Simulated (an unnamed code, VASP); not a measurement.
# Cross-check of Ti2NF2 between VASP and the unnamed code, part 2 of 2

One calculation is typed for both programs; each brings its own data sets. How far apart do they land? The cell is taken from a series of runs on this material, whose earlier steps may have relaxed, scaled, displaced or heated it; both programs get it as it stands.

VASP 6.6.1 and the unnamed code.

So far: The structure; the unnamed code: zone-centre phonons, PBE; VASP: zone-centre phonons, PBE.

## 3. VASP: zone-centre phonons, PBE (continued)

Level of this step: PBE, no spin polarisation; plane waves and PAW (N, Ti_sv, F) (VASP).

Numbers of over 12 decimals in the logs are rounded to 6 here.

From OUTCAR (step 3):

```text
ion  position               nearest neighbor table
   1  0.000  0.000  0.301-   2 2.06   2 2.06   2 2.06   3 2.06   3 2.06   3 2.06
   2  0.333  0.667  0.333-   1 2.06   1 2.06   1 2.06   4 2.16   4 2.16   4 2.16   3 2.77   3 2.77
                             3 2.77
   3  0.667  0.333  0.269-   1 2.06   1 2.06   1 2.06   5 2.16   5 2.16   5 2.16   2 2.77   2 2.77
                             2 2.77
   4  0.667  0.333  0.371-   2 2.16   2 2.16   2 2.16
   5  0.333  0.667  0.231-   3 2.16   3 2.16   3 2.16

  LATTYP: Found a hexagonal cell.
 ALAT       =     3.0602593550
 C/A-ratio  =    10.8487536998

 Subroutine GETGRP returns: Found 12 space group operations
 (whereof  6 operations were pure point group operations)

The static configuration has the point symmetry C_3v.
 The point group associated with its full space group is D_3d.

 Found     37 irreducible k-points:

   k-points           NKPTS =     37   k-points in BZ     NKDIM =     37   number of bands    NBANDS=     27

   dimension x,y,z NGX =    24 NGY =   24 NGZ =  270
   dimension x,y,z NGXF=    48 NGYF=   48 NGZF=  540

   ENCUT  =  600.0 eV  44.10 Ry    6.64 a.u.   6.11  6.11 66.31*2*pi/ulx,y,z

   NELECT =      43.0000    total number of electrons

 k-points in reciprocal lattice and weights: Automatic mesh
   0.00000000  0.00000000  0.00000000       0.003
   0.05555556 -0.00000000  0.00000000       0.019
   0.11111111 -0.00000000  0.00000000       0.019
   0.16666667  0.00000000  0.00000000       0.019
   0.22222222 -0.00000000  0.00000000       0.019
   0.27777778 -0.00000000  0.00000000       0.019
   0.33333333 -0.00000000  0.00000000       0.019
   0.38888889 -0.00000000  0.00000000       0.019
   0.44444444 -0.00000000  0.00000000       0.019
[...]
0.33333333  0.27777778  0.00000000       0.037
   0.33333333  0.33333333  0.00000000       0.006

 dipolmoment           0.000000      0.000000      0.000001 electrons x Angstroem

 average (electrostatic) potential at core
       1 -72.1233       2 -83.8742       3 -83.8742       4 -83.7286       5 -83.7286

[...]
0.00000      0.00000     10.00000        -0.000000     -0.000000     -0.000000
     -0.00000      1.76684     11.06620         0.000000      0.000000      0.036294
      1.53013      0.88342      8.93380        -0.000000      0.000000     -0.036294
      1.53013      0.88342     12.31424         0.000000      0.000000      0.022119
     -0.00000      1.76684      7.68576        -0.000000     -0.000000     -0.022119
 -----------------------------------------------------------------------------------
    total drift:                                0.000000      0.000000     -0.000004

 Eigenvectors and eigenvalues of the dynamical matrix
 ----------------------------------------------------

   1 f  =   20.432548 THz   128.381488 2PiTHz  681.556451 cm-1    84.502192 meV
             X         Y         Z           dx          dy          dz
      0.000000  0.000000 10.000000    -0.000000   -0.000000   -0.589200
     -0.000000  1.766842 11.066204     0.000000    0.000000    0.552718
      1.530130  0.883421  8.933796     0.000000   -0.000000    0.552718
      1.530130  0.883421 12.314241    -0.000000   -0.000000    0.144653
     -0.000000  1.766842  7.685759    -0.000000    0.000000    0.144653

   2 f  =   19.809695 THz   124.467984 2PiTHz  660.780295 cm-1    81.926278 meV
             X         Y         Z           dx          dy          dz
      0.000000  0.000000 10.000000     0.000123    0.933834   -0.000000
     -0.000000  1.766842 11.066204    -0.000033   -0.252937   -0.000000
      1.530130  0.883421  8.933796    -0.000033   -0.252937    0.000000
      1.530130  0.883421 12.314241     0.000000    0.000559   -0.000000
     -0.000000  1.766842  7.685759     0.000000    0.000559    0.000000

   3 f  =   19.809695 THz   124.467984 2PiTHz  660.780295 cm-1    81.926278 meV
             X         Y         Z           dx          dy          dz
      0.000000  0.000000 10.000000     0.933834   -0.000123   -0.000000
     -0.000000  1.766842 11.066204    -0.252937    0.000033   -0.000000
      1.530130  0.883421  8.933796    -0.252937    0.000033    0.000000
      1.530130  0.883421 12.314241     0.000559   -0.000000   -0.000000
     -0.000000  1.766842  7.685759     0.000559   -0.000000    0.000000

   4 f  =   15.013540 THz    94.332856 2PiTHz  500.797801 cm-1    62.090986 meV
             X         Y         Z           dx          dy          dz
      0.000000  0.000000 10.000000    -0.000000   -0.000000    0.000000
     -0.000000  1.766842 11.066204     0.000000   -0.000000    0.493954
      1.530130  0.883421  8.933796    -0.000000   -0.000000   -0.493954
      1.530130  0.883421 12.314241     0.000000    0.000000   -0.505974
     -0.000000  1.766842  7.685759     0.000000    0.000000    0.505974

   5 f  =   14.067590 THz    88.389278 2PiTHz  469.244309 cm-1    58.178853 meV
             X         Y         Z           dx          dy          dz
      0.000000  0.000000 10.000000     0.000000    0.000000   -0.406791
     -0.000000  1.766842 11.066204    -0.000000    0.000000   -0.357606
      1.530130  0.883421  8.933796     0.000000    0.000000   -0.357606
      1.530130  0.883421 12.314241    -0.000000   -0.000000    0.537939
     -0.000000  1.766842  7.685759    -0.000000   -0.000000    0.537939

   6 f  =    8.627147 THz    54.205962 2PiTHz  287.770640 cm-1    35.678996 meV
             X         Y         Z           dx          dy          dz
      0.000000  0.000000 10.000000     0.000000   -0.000000    0.000000
     -0.000000  1.766842 11.066204    -0.000113    0.555632    0.000000
      1.530130  0.883421  8.933796     0.000113   -0.555632   -0.000000
      1.530130  0.883421 12.314241     0.000089   -0.437348    0.000000
     -0.000000  1.766842  7.685759    -0.000089    0.437348   -0.000000

   7 f  =    8.627147 THz    54.205962 2PiTHz  287.770640 cm-1    35.678996 meV
             X         Y         Z           dx          dy          dz
      0.000000  0.000000 10.000000    -0.000000    0.000000   -0.000000
     -0.000000  1.766842 11.066204     0.555632    0.000113    0.000000
      1.530130  0.883421  8.933796    -0.555632   -0.000113   -0.000000
      1.530130  0.883421 12.314241    -0.437348   -0.000089    0.000000
     -0.000000  1.766842  7.685759     0.437348    0.000089   -0.000000

   8 f  =    8.094279 THz    50.857856 2PiTHz  269.996090 cm-1    33.475234 meV
             X         Y         Z           dx          dy          dz
      0.000000  0.000000 10.000000    -0.000052   -0.181937   -0.000000
     -0.000000  1.766842 11.066204    -0.000097   -0.334507    0.000000
      1.530130  0.883421  8.933796    -0.000097   -0.334507   -0.000000
      1.530130  0.883421 12.314241     0.000176    0.609553    0.000000
     -0.000000  1.766842  7.685759     0.000176    0.609553   -0.000000

   9 f  =    8.094279 THz    50.857856 2PiTHz  269.996090 cm-1    33.475234 meV
             X         Y         Z           dx          dy          dz
      0.000000  0.000000 10.000000     0.181937   -0.000052    0.000000
     -0.000000  1.766842 11.066204     0.334507   -0.000097   -0.000000
      1.530130  0.883421  8.933796     0.334507   -0.000097    0.000000
      1.530130  0.883421 12.314241    -0.609553    0.000176   -0.000000
     -0.000000  1.766842  7.685759    -0.609553    0.000176    0.000000

  10 f  =    7.830333 THz    49.199436 2PiTHz  261.191808 cm-1    32.383642 meV
             X         Y         Z           dx          dy          dz
      0.000000  0.000000 10.000000    -0.000000   -0.000000    0.000000
     -0.000000  1.766842 11.066204    -0.000000   -0.000000   -0.505974
      1.530130  0.883421  8.933796    -0.000000   -0.000000    0.505974
      1.530130  0.883421 12.314241     0.000000    0.000000   -0.493954
     -0.000000  1.766842  7.685759     0.000000    0.000000    0.493954

  11 f  =    5.756906 THz    36.171704 2PiTHz  192.029698 cm-1    23.808637 meV
             X         Y         Z           dx          dy          dz
      0.000000  0.000000 10.000000     0.000000    0.000000   -0.000000
     -0.000000  1.766842 11.066204     0.000303    0.437348    0.000000
      1.530130  0.883421  8.933796    -0.000303   -0.437348   -0.000000
      1.530130  0.883421 12.314241     0.000384    0.555632    0.000000
     -0.000000  1.766842  7.685759    -0.000384   -0.555632   -0.000000

  12 f  =    5.756906 THz    36.171704 2PiTHz  192.029698 cm-1    23.808637 meV
             X         Y         Z           dx          dy          dz
      0.000000  0.000000 10.000000    -0.000000    0.000000   -0.000000
     -0.000000  1.766842 11.066204     0.437348   -0.000303    0.000000
      1.530130  0.883421  8.933796    -0.437348    0.000303   -0.000000
      1.530130  0.883421 12.314241     0.555632   -0.000384    0.000000
     -0.000000  1.766842  7.685759    -0.555632    0.000384   -0.000000

  13 f/i=    0.003250 THz     0.020422 2PiTHz    0.108415 cm-1     0.013442 meV
             X         Y         Z           dx          dy          dz
      0.000000  0.000000 10.000000     0.199326    0.234782    0.000000
     -0.000000  1.766842 11.066204     0.368464    0.434007   -0.000000
      1.530130  0.883421  8.933796     0.368464    0.434007    0.000000
      1.530130  0.883421 12.314241     0.231951    0.273211   -0.000000
     -0.000000  1.766842  7.685759     0.231951    0.273211    0.000000

  14 f/i=    0.003250 THz     0.020422 2PiTHz    0.108415 cm-1     0.013442 meV
             X         Y         Z           dx          dy          dz
      0.000000  0.000000 10.000000    -0.234782    0.199326    0.000000
     -0.000000  1.766842 11.066204    -0.434007    0.368464   -0.000000
      1.530130  0.883421  8.933796    -0.434007    0.368464   -0.000000
      1.530130  0.883421 12.314241    -0.273211    0.231951    0.000000
     -0.000000  1.766842  7.685759    -0.273211    0.231951    0.000000

  15 f/i=   13.954816 THz    87.680693 2PiTHz  465.482545 cm-1    57.712454 meV
             X         Y         Z           dx          dy          dz
      0.000000  0.000000 10.000000    -0.000000   -0.000000    0.698115
     -0.000000  1.766842 11.066204    -0.000000   -0.000000    0.258110
      1.530130  0.883421  8.933796    -0.000000   -0.000000    0.258110
      1.530130  0.883421 12.314241    -0.000000    0.000000    0.435542
     -0.000000  1.766842  7.685759    -0.000000   -0.000000    0.435542

 ELASTIC MODULI CONTR FROM IONIC RELAXATION (kBar)
 Direction    XX          YY          ZZ          XY          YZ          ZX
 --------------------------------------------------------------------------------
 XX        -414.7473   -366.8193   -584.9725      0.0000     74.4926     -0.0000
 YY        -366.8193   -414.7473   -584.9725     -0.0000    -74.4926     -0.0000
 ZZ        -584.9725   -584.9725   -898.2581      0.0000      0.0000     -0.0000
 XY           0.0000     -0.0000      0.0000    -23.9640     -0.0000     77.1975
 YZ          74.4926    -74.4926      0.0000     -0.0000   -251.2651      0.0000
 ZX          -0.0000     -0.0000     -0.0000     77.1975      0.0000   -274.8639
 --------------------------------------------------------------------------------

 vacuum level on the upper side and lower side of the slab         2.542         2.542
```

This run has no spin polarisation, so a moment on Ti, if there is one, isn't seen. Its electron count is odd, so without a moment it is a metal by construction. Energies printed during the response cycles are not total energies of the cell.

## 4. Side by side

Known differences besides the potentials themselves: the unnamed code cuts the interaction across the vacuum, VASP repeats the sheet with a dipole correction (LDIPOL); the cutoff is 420 eV in the unnamed code and 600 eV in VASP. Total energies have different zeros and are not compared.

The two programs side by side:

```
                              quantity  unnamed   VASP  difference
frequency 1 of the sorted lists (cm⁻¹)     0.0  -465.5      +465.5
```

That frequency is where the two lists differ most. Here are all the zone-centre modes by rising frequency (cm⁻¹; imaginary ones negative). Three are rigid translations and should lie at zero:

```
program                                                                                                   modes
 unnamed      0.0, 0.0, 0.0, 192.3, 192.3, 262.2, 266.5, 266.5, 284.4, 284.4, 451.9, 499.3, 576.7, 658.5, 658.5
   VASP  -465.5, -0.1, -0.1, 192.0, 192.0, 261.2, 270.0, 270.0, 287.8, 287.8, 469.2, 500.8, 660.8, 660.8, 681.6
```

Not compared: the zone-centre modes one by one (VASP has an acoustic mode far from zero). Where the cell holds vacuum, a pressure given here is an average over it and none of the material.

## 5. Results

| Property | Result |
| --- | --- |
| difference in frequency 1 of the sorted lists (zone-centre phonons, PBE) | 465 cm⁻¹ |

In words: The difference in frequency 1 of the sorted lists is 465 cm⁻¹ (zone-centre phonons, PBE). What causes the difference of the zone-centre phonons, PBE pair stays open here. How closely two codes agree says nothing of how well the functional describes the real material.

## A fault in the set-up: the dipole correction in a response run

The input of VASP's phonon run of Ti2NF2 at PBE combines linear response (IBRION = 8) with the dipole correction (LDIPOL). VASP doesn't warn of that, but in this version the combination can spoil the modes that move atoms along the normal. The modes show it: a free slab can be moved in any direction at no cost, so three of them must be zero, yet only two lie within 10 cm⁻¹ of zero.

The rerun leaves the dipole correction out. Changes to INCAR:

```diff
-LDIPOL = .TRUE.
-IDIPOL = 3
-DIPOL = 0.5 0.5 0.301
-LVHAR = .TRUE.
-KPAR = 2
+KPAR = 16
```

KPAR shares the k points among the ranks. The runs side by side:

| run | LDIPOL |
| --- | --- |
| first run | on |
| rerun | off |
| finite displacements | on |

The modes in cm⁻¹, with imaginary ones negative and each column sorted, so that a row need not be the same vibration throughout:

| no. | first run | rerun | finite displacements | unnamed code, unchanged |
| --- | --- | --- | --- | --- |
| 1 | -465.5 | -0.2 | -0.1 | 0.0 |
| 2 | -0.1 | -0.2 | -0.1 | 0.0 |
| 3 | -0.1 | -0.2 | -0.1 | 0.0 |
| 4 | 192.0 | 192.0 | 193.4 | 192.3 |
| 5 | 192.0 | 192.0 | 193.4 | 192.3 |
| 6 | 261.2 | 263.0 | 263.3 | 262.2 |
| 7 | 270.0 | 270.2 | 270.6 | 266.5 |
| 8 | 270.0 | 270.2 | 270.6 | 266.5 |
| 9 | 287.8 | 287.8 | 288.6 | 284.4 |
| 10 | 287.8 | 287.8 | 288.6 | 284.4 |
| 11 | 469.2 | 469.3 | 453.1 | 451.9 |
| 12 | 500.8 | 501.0 | 501.5 | 499.3 |
| 13 | 660.8 | 579.2 | 578.1 | 576.7 |
| 14 | 660.8 | 660.9 | 660.9 | 658.5 |
| 15 | 681.6 | 660.9 | 660.9 | 658.5 |

Finite displacements (IBRION = 6) are an independent check, and do work with the dipole correction. Row by row, the rerun and that check differ most at no. 11 (469.3 against 453.1 cm⁻¹). Where the two methods differ, the frequency stays in doubt. The first run was on 2 MPI ranks of Intel Xeon Platinum 8488C (Sapphire Rapids), shared host. The new runs used another build of VASP 6.6.1, on 16 MPI ranks of AMD EPYC (Zen 4) in a virtual machine, shared host.

Row by row, the first run and the rerun differ most at no. 1 (-465.5 against -0.2 cm⁻¹), no. 13 (660.8 against 579.2 cm⁻¹) and no. 15 (681.6 against 660.9 cm⁻¹). Row by row, the rerun and the unnamed code differ most at no. 11 (469.3 against 451.9 cm⁻¹). These values supersede the first ones. Other numbers and conclusions above still rest on the first settings, and may be off too.

[Lines on the potential files, build, host, timing and source positions are cut from VASP's logs without a mark.]

[Logs are printed without paths, hosts, clocks, repeated set-up lines and the standing remarks that a program may print on its own settings, such as how far it seeks lower states.]

[Hosts, paths, dates, database ids (printed as entryN), source tags and the programs' standing remarks are cut or masked in the printed files.]

[VASP runs that did not converge can be left out without a line of their own.]
